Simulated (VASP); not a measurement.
# SbW2 (Fm-3m) in VASP: a series of runs

The runs below take SbW2 through relaxation of cell and atoms, with PBE.

Everything below comes from runs of VASP 6.6.1. Logs are shortened: lines on timing, memory, paths and dates and some standing lists are left out, and cuts for length are marked.

**1. Starting point**

Symmetry: Fm-3m, No. 225, cubic system. Conventional cell: a = 6.266 Å, b = 6.266 Å, c = 6.266 Å, α = 90.00°, β = 90.00°, γ = 90.00°. Sb (site symmetry m-3m) is surrounded by 8 W at 2.71 Å. W (site symmetry -43m) has 4 Sb at 2.71 Å as nearest neighbours.

The cell was built by a generator and needn't be a form met in nature.

**2. Relaxation of cell and atoms, PBE, target pressure 5 GPa, at which the enthalpy is minimised**

INCAR

```
SYSTEM = SbW2
ALGO     = Normal         ! electronic algorithm
EDIFF    = 1E-7           ! SCF threshold, eV
EDIFFG   = -0.02          ! ionic threshold
ENCUT    = 600            ! plane-wave cutoff, eV
GGA      = PE             ! functional
IBRION   = 2              ! ionic algorithm
ISIF     = 3              ! what is computed and relaxed
ISMEAR   = -1             ! smearing method
LASPH    = .TRUE.         ! aspherical terms in the spheres
LCHARG   = .FALSE.        ! write CHGCAR
LREAL    = .FALSE.        ! projectors in reciprocal space
LWAVE    = .FALSE.        ! write WAVECAR
NELM     = 60             ! most SCF steps
NSW      = 60             ! ionic steps
PREC     = Accurate       ! precision mode
PSTRESS  = 50           
SIGMA    = 0.05           ! smearing width, eV
```

KPOINTS

```
k-points
0
G
  7 7 7
  0 0 0
```

POSCAR

```
SbW2
1.0
    0.0000000000      3.1330100000      3.1330100000
    3.1330100000      0.0000000000      3.1330100000
    3.1330100000      3.1330100000      0.0000000000
Sb W
1 2
Direct
    0.5000000000      0.5000000000      0.5000000000
    0.2500000000      0.2500000000      0.2500000000
    0.7500000000      0.7500000000      0.7500000000
```

Potentials or basis: VASP PAW PBE potentials, release 64 (Sb, W_sv).

Command:

```sh
cat potpaw_PBE.64/Sb/POTCAR potpaw_PBE.64/W_sv/POTCAR > POTCAR
mpirun -np 1 vasp_std > vasp.out
```

OUTCAR:

```text
SYSTEM = SbW2
   EDIFF = 1E-7
   EDIFFG = -0.02
   ENCUT = 600
   GGA = PE
   IBRION = 2
   ISIF = 3
   ISMEAR = -1
   LASPH = .TRUE.
   LREAL = .FALSE.
   NELM = 60
   NSW = 60
   PREC = Accurate
   PSTRESS = 50

 ion  position               nearest neighbor table
   1  0.500  0.500  0.500-   2 2.71   2 2.71   2 2.71   3 2.71   3 2.71   3 2.71   3 2.71   2 2.71

   2  0.250  0.250  0.250-   1 2.71   1 2.71   1 2.71   1 2.71   3 3.13   3 3.13   3 3.13   3 3.13
                             3 3.13   3 3.13
   3  0.750  0.750  0.750-   1 2.71   1 2.71   1 2.71   1 2.71   2 3.13   2 3.13   2 3.13   2 3.13
                             2 3.13   2 3.13

  LATTYP: Found a face centered cubic cell.
 ALAT       =     6.2660200000

  Lattice vectors:

 A1 = (   0.0000000000,   3.1330100000,   3.1330100000)
 A2 = (   3.1330100000,   0.0000000000,   3.1330100000)
 A3 = (   3.1330100000,   3.1330100000,   0.0000000000)

Analysis of symmetry for initial positions (statically):
=====================================================================
 Subroutine PRICEL returns:
 Original cell was already a primitive cell.

 Routine SETGRP: Setting up the symmetry group for a
 face centered cubic supercell.

 Subroutine GETGRP returns: Found 48 space group operations
 (whereof 48 operations were pure point group operations)
 out of a pool of 48 trial point group operations.

The static configuration has the point symmetry O_h .

Analysis of symmetry for dynamics (positions and initial velocities):
=====================================================================
 Subroutine PRICEL returns:
 Original cell was already a primitive cell.

 Routine SETGRP: Setting up the symmetry group for a
 face centered cubic supercell.

 Subroutine GETGRP returns: Found 48 space group operations
 (whereof 48 operations were pure point group operations)
 out of a pool of 48 trial point group operations.

The dynamic configuration has the point symmetry O_h .

 Subroutine INISYM returns: Found 48 space group operations
 (whereof 48 operations are pure point group operations),
 and found     1 'primitive' translations

----------------------------------------------------------------------------------------

                                     Primitive cell

  volume of cell :      61.5057

  direct lattice vectors                    reciprocal lattice vectors
     0.000000000  3.133010000  3.133010000    -0.159590937  0.159590937  0.159590937
     3.133010000  0.000000000  3.133010000     0.159590937 -0.159590937  0.159590937
     3.133010000  3.133010000  0.000000000     0.159590937  0.159590937 -0.159590937

  length of vectors
     4.430745233  4.430745233  4.430745233     0.276419610  0.276419610  0.276419610

  position of ions in fractional coordinates (direct lattice)
     0.500000000  0.500000000  0.500000000
     0.250000000  0.250000000  0.250000000
     0.750000000  0.750000000  0.750000000

  ion indices of the primitive-cell ions
   primitive index   ion index
                 1           1
                 2           2
                 3           3

----------------------------------------------------------------------------------------

 KPOINTS: k-points

Automatic generation of k-mesh.
 Grid dimensions read from file:
 generate k-points for:    7    7    7

 Generating k-lattice:

  Cartesian coordinates                     Fractional coordinates (reciprocal lattice)
    -0.022798705  0.022798705  0.022798705     0.142857143  0.000000000  0.000000000
     0.022798705 -0.022798705  0.022798705     0.000000000  0.142857143  0.000000000
     0.022798705  0.022798705 -0.022798705     0.000000000  0.000000000  0.142857143

  Length of vectors
     0.039488516  0.039488516  0.039488516

  Shift w.r.t. Gamma in fractional coordinates (k-lattice)
     0.000000000  0.000000000  0.000000000

 Subroutine IBZKPT returns following result:
 ===========================================

 Found     20 irreducible k-points:

 Following reciprocal coordinates:
            Coordinates               Weight
  0.000000  0.000000  0.000000      1.000000
  0.142857  0.000000  0.000000      8.000000
  0.285714  0.000000  0.000000      8.000000
  0.428571  0.000000  0.000000      8.000000
  0.142857  0.142857  0.000000      6.000000
  0.285714  0.142857  0.000000     24.000000
[... 12 lines left out ...]
 -0.428571  0.428571  0.142857     24.000000
 -0.285714  0.428571  0.142857     24.000000
   k-points           NKPTS =     20   k-points in BZ     NKDIM =     20   number of bands    NBANDS=     20
   number of dos      NEDOS =    301   number of ions     NIONS =      3
   total plane-waves  NPLWV =  46656
   dimension x,y,z NGX =    36 NGY =   36 NGZ =   36
   dimension x,y,z NGXF=    72 NGYF=   72 NGZF=   72
   ions per type =               1   2
   NGX,Y,Z   is equivalent  to a cutoff of  13.51, 13.51, 13.51 a.u.
   NGXF,Y,Z  is equivalent  to a cutoff of  27.02, 27.02, 27.02 a.u.
 SYSTEM =  SbW2
   PREC   = accura    normal or accurate (medium, high low for compatibility)
   ISTART =      0    job   : 0-new  1-cont  2-samecut
   ICHARG =      2    charge: 1-file 2-atom 10-const
   ISPIN  =      1    spin polarized calculation?
   LNONCOLLINEAR =      F non collinear calculations
   LSORBIT =      F    spin-orbit coupling
   LASPH  =      T    aspherical Exc in radial PAW
   ENCUT  =  600.0 eV  44.10 Ry    6.64 a.u.   8.85  8.85  8.85*2*pi/ulx,y,z
   NELM   =     60;   NELMIN=  2; NELMDL= -5     # of ELM steps
   EDIFF  = 0.1E-06   stopping-criterion for ELM
   LREAL  =      F    real-space projection
   EDIFFG = -.2E-01   stopping-criterion for IOM
   NSW    =     60    number of steps for IOM
   IBRION =      2    ionic relax: 0-MD 1-quasi-New 2-CG
   NFREE  =      1    steps in history (QN), initial steepest desc. (CG)
   ISIF   =      3    stress and relaxation
   ISYM   =      2    0-nonsym 1-usesym 2-fastsym
   POTIM  = 0.5000    time-step for ionic-motion
   TEBEG  =    0.0;   TEEND  =   0.0 temperature during run
   PSTRESS=   50.0 pullay stress
   NELECT =      33.0000    total number of electrons
   NUPDOWN=      -1.0000    fix difference up-down
   EMIN   =  10.00;   EMAX   =-10.00  energy-range for DOS
   EFERMI =   0.00;   METHOD = LEGACY
   ISMEAR =    -1;   SIGMA  =   0.05  broadening in eV -4-tet -1-fermi 0-gaus
   EFERMI_NEDOS =   21; number of points for ismear=-14 and -15
   IALGO  =     38    algorithm
   IMIX   =      4    mixing-type and parameters
     AMIX     =   0.40;   BMIX     =  1.00
     AMIX_MAG =   1.60;   BMIX_MAG =  1.00
  volume/ion in A,a.u.               =      20.50       138.35
  Fermi-wavevector in a.u.,A,eV,Ry     =   1.330274  2.513853 24.077255  1.769628
  Thomas-Fermi vector in A             =   2.459373
   LORBIT       =      0    0 simple, 1 ext, 2 COOP (PROOUT), +10 PAW based schemes
   GGA     = PE    functional components
   LHFCALC =     F    Hartree Fock is set to
   AEXX    =    0.0000 exact exchange contribution
   IVDW    =     0    specifies the selected vdW correction
   LEPSILON=     F    determine dielectric tensor
   LRPA    =     F    only Hartree local field effects (RPA)
 conjugate gradient relaxation of ions
 non-spin polarized calculation
  energy-cutoff  :      600.00
  volume of cell :       61.51
 maximum number of plane-waves:      2085
   NGX = 17   NGY = 17   NGZ = 17

--------------------------------------- Ionic step        1  -------------------------------------------

 number of electron      33.0000001 magnetization

 Free energy of the ion-electron system (eV)
  ---------------------------------------------------
  ext. energy  EPLUGINS =         0.00000000
  ---------------------------------------------------
  free energy    TOTEN  =       -25.60028596 eV

  energy without entropy =      -25.56467094  energy(sigma->0) =      -25.58247845

------------------------ aborting loop because EDIFF is reached ----------------------------------------

  FORCE on cell =-STRESS in cart. coord.  units (eV):
  Direction    XX          YY          ZZ          XY          YZ          ZX
  --------------------------------------------------------------------------------------
  -------------------------------------------------------------------------------------
  Total        0.0888005      0.0888005      0.0888005      0.0000000      0.0000000      0.0000000
  in kB        2.3131862      2.3131862      2.3131862      0.0000000      0.0000000      0.0000000
  external PRESSURE =     -47.6868138 kB  Pullay stress =      50.0000000 kB
[... 24 lines left out ...]
  enthalpy is  TOTEN    =       -23.6808449884 eV   P V=        1.9194409715

--------------------------------------- Ionic step        2  -------------------------------------------

 number of electron      33.0000003 magnetization

 E-fermi :  10.5085     XC(G=0): -12.2057

 val. band max:       10.4776097054   @ k =  -0.4286   0.1429   0.0000
 cond. band min:      10.5227098228   @ k =   0.2857   0.2857   0.0000
 fundamental gap:      0.0451001174
 Fermi energy:        10.5085198448

 k-point     1 :       0.0000    0.0000    0.0000
  band No.  band energies     occupation
      1     -63.4085      2.00000
      2     -63.3615      2.00000
      3     -27.7927      2.00000
      4     -27.7927      2.00000
      5     -27.7927      2.00000
      6     -27.5370      2.00000
[... 12 lines left out ...]
     19      14.5498      0.00000
[... 472 lines left out ...]
  enthalpy is  TOTEN    =       -23.5512119571 eV   P V=        1.7548669058

--------------------------------------- Ionic step        3  -------------------------------------------

 number of electron      32.9999997 magnetization

 Free energy of the ion-electron system (eV)
  ---------------------------------------------------
  ext. energy  EPLUGINS =         0.00000000
  ---------------------------------------------------
  free energy    TOTEN  =       -25.57617689 eV

  energy without entropy =      -25.54217320  energy(sigma->0) =      -25.55917505

 E-fermi :   9.6614     XC(G=0): -11.8777

 val. band max:        9.6387288673   @ k =  -0.4286   0.1429   0.0000
 cond. band min:       9.6715370491   @ k =   0.2857   0.2857   0.0000
 fundamental gap:      0.0328081818
 Fermi energy:         9.6614164798

 k-point     1 :       0.0000    0.0000    0.0000
  band No.  band energies     occupation
      1     -64.3676      2.00000
      2     -64.3334      2.00000
      3     -28.6908      2.00000
      4     -28.6908      2.00000
      5     -28.6908      2.00000
      6     -28.4859      2.00000
[... 12 lines left out ...]
     19      13.3197      0.00000
[... 466 lines left out ...]
  FREE ENERGIE OF THE ION-ELECTRON SYSTEM (eV)
  ---------------------------------------------------
  free  energy   TOTEN  =       -25.5761768947 eV

  energy  without entropy=      -25.5421732043  energy(sigma->0) =      -25.55917505

  enthalpy is  TOTEN    =       -23.7050320357 eV   P V=        1.8711448590

 reached required accuracy - stopping structural energy minimisation
```

Wall time 39 s (1 thread of Intel Xeon 6975P-C (Granite Rapids), shared host); peak memory 0.22 GiB.

Results:

- Free energy: -25.5762 eV
- Relaxed volume: 19.99 Å³/atom
- Relaxed cell: a = 4.393 Å, b = 4.393 Å, c = 4.393 Å, α = 60.00°, β = 60.00°, γ = 60.00°
- Space group after relaxing (to 0.05 Å): Fm-3m (No. 225)
- Energy change on relaxing (the enthalpy is what falls): +8.0 meV/atom
- Ionic steps: 3
- Pressure after relaxing: 4.9 GPa

The path:
| step | energy change (eV) | largest force (eV/Å) | pressure (GPa) | volume (Å³) |
| --- | --- | --- | --- | --- |
| 1 | 0.0000 | 0.0000 | 0.23 | 61.51 |
| 2 | 0.2942 | 0.0000 | 19.15 | 56.23 |
| 3 | 0.0241 | 0.0000 | 4.89 | 59.96 |

Final structure:
```
Sb W
1.0
     0.00000    3.10651    3.10651
     3.10651    0.00000    3.10651
     3.10651    3.10651    0.00000
Sb W
1 2
Direct
  0.50000 0.50000 0.50000
  0.25000 0.25000 0.25000
  0.75000 0.75000 0.75000
```

Caveat: the cell is relaxed towards a set pressure, so the enthalpy falls and the energy may rise; the bands computed are all filled at some k points, so no gap is given. The run has no spin-orbit coupling, so splittings on Sb, W are missing.

**3. Relaxation of cell and atoms, PBE, target pressure 10 GPa, at which the enthalpy is minimised**

INCAR: that of step 2 with these lines changed.

```diff
@@ -16,3 +16,3 @@
 PREC     = Accurate       ! precision mode
-PSTRESS  = 50           
+PSTRESS  = 100          
 SIGMA    = 0.05           ! smearing width, eV
```

KPOINTS is that of step 2.

POSCAR is that of step 2.

Potentials or basis: VASP PAW PBE potentials, release 64 (Sb, W_sv).

Command:

```sh
cat potpaw_PBE.64/Sb/POTCAR potpaw_PBE.64/W_sv/POTCAR > POTCAR
mpirun -np 1 vasp_std > vasp.out
```

It took 66 s on 1 thread of Intel Xeon 6975P-C (Granite Rapids), shared host; peak memory 0.22 GiB.

It converged, with:

```
Free energy                                            : -25.5094 eV
Relaxed volume                                         : 19.50 Å³/atom
Relaxed cell                                           : a = 4.357 Å, b = 4.357 Å, c = 4.357 Å, α = 60.00°, β = 60.00°, γ = 60.00°
Space group after relaxing (to 0.05 Å)                 : Fm-3m (No. 225)
Energy change on relaxing (the enthalpy is what falls) : +30.3 meV/atom
Ionic steps                                            : 4
Pressure after relaxing                                : 9.9 GPa
```

The path:
| step | energy change (eV) | largest force (eV/Å) | pressure (GPa) | volume (Å³) |
| --- | --- | --- | --- | --- |
| 1 | 0.0000 | 0.0000 | 0.23 | 61.51 |
| 2 | 1.3603 | 0.0000 | 48.92 | 51.04 |
| 3 | 0.0828 | 0.0000 | 9.42 | 58.63 |
| 4 | 0.0909 | 0.0000 | 9.91 | 58.50 |

Final structure:
```yaml
crystal:
  lattice:
    - [0.00000, 3.08111, 3.08111]
    - [3.08111, 0.00000, 3.08111]
    - [3.08111, 3.08111, 0.00000]
  atoms:
    - { symbol: Sb, position: [0.50000, 0.50000, 0.50000] }
    - { symbol: W, position: [0.25000, 0.25000, 0.25000] }
    - { symbol: W, position: [0.75000, 0.75000, 0.75000] }
```

Levels at points of the mesh, in eV from the Fermi level:
| k point | band 15 | band 16 | band 17 | band 18 | band 19 | band 20 |
| --- | --- | --- | --- | --- | --- | --- |
| (0.00, 0.00, 0.00) | 1.05 | 1.80 | 1.80 | 1.80 | 3.80 | 3.80 |

Caveat: the cell is relaxed towards a set pressure, so the enthalpy falls and the energy may rise; the bands computed are all filled at some k points, so no gap is given. Spin-orbit coupling is left out, which matters for the levels of Sb, W.

**4. Relaxation of cell and atoms, PBE, target pressure 20 GPa, at which the enthalpy is minimised**

INCAR: that of step 3 with these lines changed.

```diff
@@ -16,3 +16,3 @@
 PREC     = Accurate       ! precision mode
-PSTRESS  = 100          
+PSTRESS  = 200          
 SIGMA    = 0.05           ! smearing width, eV
```

KPOINTS is that of step 3.

POSCAR is that of step 3.

Command:

```sh
cat potpaw_PBE.64/Sb/POTCAR potpaw_PBE.64/W_sv/POTCAR > POTCAR
mpirun -np 1 vasp_std > vasp.out
```

It took 78 s on 1 thread of Intel Xeon 6975P-C (Granite Rapids), shared host; peak memory 0.22 GiB.

Results (log left out):

| Item | Value |
| --- | --- |
| Free energy | -25.2831 eV |
| Relaxed volume | 18.68 Å³/atom |
| Relaxed cell | a = 4.296 Å, b = 4.296 Å, c = 4.296 Å, α = 60.00°, β = 60.00°, γ = 60.00° |
| Space group after relaxing (to 0.05 Å) | Fm-3m (No. 225) |
| Energy change on relaxing (the enthalpy is what falls) | +105.7 meV/atom |
| Ionic steps | 5 |
| Pressure after relaxing | 20.0 GPa |

The path:
```csv
step,energy change (eV),largest force (eV/Å),pressure (GPa),volume (Å³)
1,0.0000,0.0000,0.23,61.51
2,6.9301,0.0000,156.37,41.62
3,0.2399,0.0000,17.02,56.71
4,0.2941,0.0000,19.15,56.23
5,0.3171,0.0000,20.00,56.04
```

Final structure:
```xyz
3
Lattice="0.0000 3.0374 3.0374 3.0374 0.0000 3.0374 3.0374 3.0374 0.0000" Properties=species:S:1:pos:R:3 pbc="T T T"
Sb    3.0374    3.0374    3.0374
W     1.5187    1.5187    1.5187
W     4.5561    4.5561    4.5561
```

Levels at points of the mesh, in eV from the Fermi level:
```csv
k point,band 13,band 14,band 15,band 16,band 17,band 18,band 19,band 20
"(0.00, 0.00, 0.00)",-3.42,-3.42,1.23,1.94,1.94,1.94,4.06,4.06
```

Caveat: the cell is relaxed towards a set pressure, so the enthalpy falls and the energy may rise; the bands computed are all filled at some k points, so no gap is given. The run has no spin-orbit coupling, so splittings on Sb, W are missing.

[end of part 1 of 2]

Checking the settings:

There is a warning in the output of some of the VASP runs behind these results:

```
Your highest band is occupied at some k-points! Unless you are
performing a calculation for an insulator or semiconductor, without
unoccupied bands, you have included TOO FEW BANDS!! Please increase
the parameter NBANDS in file INCAR to ensure that the highest band
is unoccupied at all k-points. It is always recommended to include
a few unoccupied bands to accelerate the convergence of
molecular-dynamics runs (even for insulators or semiconductors),
since the presence of unoccupied bands improves wavefunction
prediction and helps to suppress 'band-crossings'.
```

With so few bands the highest one wasn't always empty. A run without an empty band can't tell whether further states should be occupied, and if they should, its results are off.

The runs in the next table were repeated with the change shown and all else as before. The warning no longer appears. No other runs are compared here.

| run | change | quantity | first run | second run |
| --- | --- | --- | --- | --- |
| SbW2, PBE, 7×7×7 mesh, PSTRESS 200 | NBANDS default → 28 | energy per atom, σ → 0 (eV) | -8.4226 | -8.4226 |
| SbW2, PBE, 7×7×7 mesh, PSTRESS 100 | NBANDS default → 28 | energy per atom, σ → 0 (eV) | -8.4977 | -8.4977 |
| SbW2, PBE, 7×7×7 mesh, PSTRESS 50 | NBANDS default → 28 | energy per atom, σ → 0 (eV) | -8.5197 | -8.5197 |

The values in the table hardly move, which could only be known by checking.

All runs used VASP 6.6.1, the later ones in a build with local bug fixes. The second runs took 53 s to 143 s each on one core of an Intel Xeon, on a shared host.
